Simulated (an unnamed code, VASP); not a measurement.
How long does G₀W₀+BSE@PBE take for ZrS2?

The system is a crystal of composition ZrS2. A run at the G₀W₀+BSE@PBE level (3 atoms, 4×4×3 k mesh) took 7.9 min in VASP, with 1 MPI rank on an Intel Xeon Platinum 8259CL (Cascade Lake).

Cell: 3 atoms, space group P-3m1, edges of 3.691, 3.691 and 6.041 Å, angles of 90°, 90° and 120°, 23.76 Å³ per atom. Single points, run with VASP 6.6.1. Settings: no spin polarisation.

Method        Basis                         k mesh  Gap (eV)  Lowest direct exciton (eV)  Pressure (GPa)  Largest force (eV/Å)  Wall time  Hardware                                                 Notes
PBE           PAW (S, Zr_sv), 520 eV        8×8×6   1.03      –                           0.5             0.051                 71 s       1 MPI rank, Intel Xeon 6975P-C (Granite Rapids)          also forces, stress and bands on a path
PBEsol        PAW (S, Zr_sv), 520 eV        8×8×6   0.96      –                           −2.5            0.136                 74 s       1 MPI rank, Intel Xeon 6975P-C (Granite Rapids)          also forces, stress and bands on a path
r²SCAN        PAW (S, Zr_sv), 520 eV        8×8×6   1.34      –                           0.0             0.018                 4.8 min    1 MPI rank, Intel Xeon 6975P-C (Granite Rapids)          also forces, stress and bands on a path
B3LYP         PAW (S, Zr_sv), 400 eV        3×3×2   2.57      –                           2.7             0.024                 1.8 min    1 MPI rank, Intel Xeon Platinum 8488C (Sapphire Rapids)  also forces, stress and fields on a grid
HSE06         PAW (S, Zr_sv), 520 eV        4×4×2   1.89      –                           −0.6            0.184                 2.2 min    1 MPI rank, Intel Xeon Platinum 8488C (Sapphire Rapids)  PRECFOCK = Fast; also forces, stress and fields on a grid
PBE0          PAW (S, Zr_sv), 400 eV        3×3×2   2.87      –                           −0.6            0.248                 93 s       1 MPI rank, Intel Xeon Platinum 8488C (Sapphire Rapids)  also forces and stress
G₀W₀@PBE      PAW (S_GW, Zr_sv_GW), 400 eV  3×3×2   2.12      –                           –               –                     36 s       4 MPI ranks, Intel Xeon 6975P-C (Granite Rapids)         248 bands; screening to 130 eV; PRECFOCK = Fast
evGW@LDA      PAW (S_GW, Zr_sv_GW), 450 eV  4×4×3   2.46      –                           –               –                     33 min     1 MPI rank, Intel Xeon 6975P-C (Granite Rapids)          309 bands; screening to 150 eV; 4 iterations; PRECFOCK = Fast
evGW₀@PBE     PAW (S_GW, Zr_sv_GW), 400 eV  3×3×2   2.21      –                           –               –                     17 min     4 MPI ranks, AMD EPYC 9R45 (Zen 5)                       248 bands; screening to 130 eV; 4 iterations; low-scaling algorithm; PRECFOCK = Fast
G₀W₀+BSE@PBE  PAW (S_GW, Zr_sv_GW), 450 eV  4×4×3   2.09      2.36                        –               –                     7.9 min    1 MPI rank, Intel Xeon Platinum 8259CL (Cascade Lake)    136 bands; screening to 120 eV; BSE over 3 filled and 4 empty bands; PRECFOCK = Fast in GW

No ratio to PBE is drawn for the higher levels, because of different hardware or settings or possibly different loads on the hosts. The gap is 0.31 eV wider with r²SCAN than with PBE. The 2.12 eV of G₀W₀@PBE is a quasiparticle gap; its starting point has 1.23 eV. The exciton of G₀W₀+BSE@PBE is to be compared with that run's direct quasiparticle gap of 2.76 eV. The times of B3LYP, HSE06 and PBE0 include a first step with PBE, which took 5.1 s, 9.7 s and 4.7 s. Of the 7.9 min for G₀W₀+BSE@PBE, the GW step itself took 6.2 min and the BSE step took 14 s. A busy host probably lengthened the runs of PBE, PBEsol and HSE06.

The starting cell is the same as above. Relaxations of cell and atoms, run with the unnamed code. Settings: no spin polarisation.

Method    Basis        k mesh  Relaxed volume (Å³/atom)  Gap (eV)  Notes
PBE       PAW, 420 eV  8×8×5   26.50                     1.15
r²SCAN+U  PAW, 500 eV  8×8×5   24.83                     1.97      U = 3 eV on Zr
HSE06     PAW, 420 eV  6×6×4   25.53                     1.98

No ratio to PBE is drawn for r²SCAN+U or HSE06, since the runs differ in hardware and settings.

Another cell: 3 atoms, space group P-3m1, edges of 3.564, 3.564 and 5.900 Å, angles of 90°, 90° and 120°, 21.63 Å³ per atom. Single point, computed with the unnamed code. Settings: plane waves to 898 eV with norm-conserving potentials; a 6×6×2 k mesh; no spin polarisation; RPA@PBE (response to 243 eV, extrapolated). Result: correlation energy −13.646 eV/atom.

Another cell: 3 atoms, space group P-3m1, edges of 3.674, 3.674 and 5.857 Å, angles of 90°, 90° and 120°, 22.83 Å³ per atom. Single points, run with the unnamed code.

Method      Basis                           k mesh   Gap (eV)  Pressure (GPa)  Largest force (eV/Å)  Notes
PBE         PAW, 420 eV                     6×6×4    0.88      1.4             0.030                 no spin polarisation; also forces and stress
r²SCAN+SOC  fully relativistic PAW, 500 eV  12×12×4  1.18      0.9             0.037                 noncollinear spin; also forces, stress and bands on a path
G₀W₀@PBE    PAW, 420 eV                     6×6×4    1.80      –               –                     728 empty bands; screening to 260 eV; contour deformation; no spin polarisation

No ratio to PBE is drawn for r²SCAN+SOC or G₀W₀@PBE, since the runs differ in hardware and settings. The 1.80 eV of G₀W₀@PBE is a quasiparticle gap; its starting point has 0.88 eV.

Each step of the G₀W₀+BSE@PBE run was launched with:
    mpirun -np 1 vasp_std > vasp.out

Each time is the wall time of a single run on a host shared with other jobs, which makes it rough. The unnamed code was a development build of December 2026. Gaps are read on the k mesh, which can miss the band edges. Results belong to these settings; their convergence is not shown here.

Follow-up:

There is a warning in the output of one of the VASP runs behind these results (ZrS2, GW on LDA, 4×4×3 mesh):

```
Automatic setting of frequency mesh for GW failed. Frequency mesh
properly not suitable for determining QP energies. Consider
increasing number of kpoints.
```

The frequency grid, with NOMEGA = 64 and OMEGAMAX left to VASP, is too coarse for a Kohn–Sham gap of 1.00 eV. By default VASP stretches the grid to reach the deepest valence level, and Zr_sv_GW holds deep semicore states, so few points are left for the transitions near the gap. The warning speaks of k-points, but it appears when OMEGAMAX/NOMEGA is more than about half the Kohn–Sham gap, and a denser frequency grid ends it on the same k mesh.

The run was repeated with these lines in the INCAR, all else as before:

```
NOMEGA = 96
OMEGAMAX = 30
```

The warning no longer appears. A third run, with NOMEGA = 192, tests whether that is enough.

|  | first run | second run | third run |
| --- | --- | --- | --- |
| quasiparticle gap (eV) | 2.46 | 2.40 | 2.37 |
| least direct quasiparticle gap (eV) | 3.20 | 3.14 | 3.10 |

The gap is not yet settled: the two finer grids differ by 0.03 eV. VASP's default broadening (CSHIFT) shrinks with the grid's spacing, so finer grids also sharpen the poles, and the three values, 2.37 to 2.46 eV, show the uncertainty from this source. The k mesh, the bands and the response cutoff are unchanged, so this says nothing about their convergence.

All runs used VASP 6.6.1, the later ones in a build with local bug fixes that don't change this comparison. The second took 103 min on one core of an Intel Xeon Platinum 8375C, on a shared host.

Launch command of one of the unnamed-code runs:

```sh
dft run input.yaml --threads 2 --pin off --max-ram 5632MiB --backend cpu --events-out ev --progress --plain --runs-dir out
```
